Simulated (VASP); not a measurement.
A run of VASP 6.6.1 is set up as follows.

File INCAR:

```
ALGO = Normal
EDIFF = 1E-6
EDIFFG = -0.02
ENCUT = 600
GGA = 91
IBRION = 2
ISIF = 3
ISMEAR = -1
LASPH = T
LCHARG = F
LREAL = F
LWAVE = F
NELM = 80
NSW = 60
PREC = Accurate
SIGMA = 0.05
```

Contents of KPOINTS:

```
k-points
0
Gamma
  3 3 7
```

The input POSCAR:

```
Be2Al5
1.0
    6.4105600000      0.0000000000      0.0000000000
    0.0000000000      6.4105600000      0.0000000000
    0.0000000000      0.0000000000      2.6880600000
Be Al
2 5
Direct
    0.5000000000      0.0000000000      0.0000000000
    0.0000000000      0.5000000000      0.0000000000
    0.7906600000      0.7906600000      0.5000000000
    0.2093400000      0.2093400000      0.5000000000
    0.2093400000      0.7906600000      0.5000000000
    0.7906600000      0.2093400000      0.5000000000
    0.5000000000      0.5000000000      0.5000000000
```

Potentials or basis: VASP PAW PBE potentials, release 64 (Be, Al).

The run is started by

```bash
$ cat potpaw_PBE.64/Be/POTCAR potpaw_PBE.64/Al/POTCAR > POTCAR
$ mpirun -np 1 vasp_std > vasp.out
```

Q: Estimate the space group after relaxing (to 0.05 Å).

A: P4/mmm (No. 123).

Q: Predict the relaxed volume.

A: 15.89 Å³/atom.

Q: Predict the relaxed cell.

A: a = 6.371 Å, b = 6.371 Å, c = 2.741 Å, α = 90.00°, β = 90.00°, γ = 90.00°.

The path:
```tsv
step	energy change (eV)	largest force (eV/Å)	pressure (GPa)	volume (Å³)
1	0.0000	0.0375	0.72	110.47
2	-0.0034	0.0269	-0.06	111.61
3	-0.0034	0.0255	-0.16	111.76
4	-0.0054	0.0209	-0.24	111.79
5	-0.0116	0.0098	-0.39	111.87
6	0.0059	0.1172	-0.37	111.99
7	-0.0122	0.0202	-0.41	111.89
8	-0.0123	0.0258	-0.41	111.90
9	-0.0126	0.0278	0.09	111.12
10	-0.0130	0.0269	-0.12	111.44
11	-0.0133	0.0136	-0.01	111.26
```

Caveat: the PAW data sets were made with another functional, which shifts forces and pressure a little.

Timing: the PW91 cell relaxation behind this (7 atoms in its input) needed 57 s of wall time on one MPI rank of Intel Xeon 6975P-C (Granite Rapids). The host was shared with other jobs, which can slow a run.

Refining the calculation:

There is a warning in the output of the VASP run above:

```
Your highest band is occupied at some k-points! Unless you are
performing a calculation for an insulator or semiconductor, without
unoccupied bands, you have included TOO FEW BANDS!! Please increase
the parameter NBANDS in file INCAR to ensure that the highest band
is unoccupied at all k-points. It is always recommended to include
a few unoccupied bands to accelerate the convergence of
molecular-dynamics runs (even for insulators or semiconductors),
since the presence of unoccupied bands improves wavefunction
prediction and helps to suppress 'band-crossings'.
```

With 13 bands the highest one wasn't always empty. A run without an empty band can't tell whether further states should be occupied, and if they should, its results are off.

So the calculation was run again with this line in the INCAR, and nothing else changed:

```
NBANDS = 19
```

The warning no longer appears.

|  | first run | second run |
| --- | --- | --- |
| relaxed volume per atom (Å³) | 15.89 | 15.89 |
| relaxed length of the first cell vector (Å) | 6.371 | 6.371 |
| relaxed length of the third cell vector (Å) | 2.741 | 2.741 |

Here the values hardly move, which could only be known by checking.

Both runs used VASP 6.6.1, the later one in a build with local bug fixes. The second took 111 s on one core of an Intel Xeon 6975P-C, on a shared host.
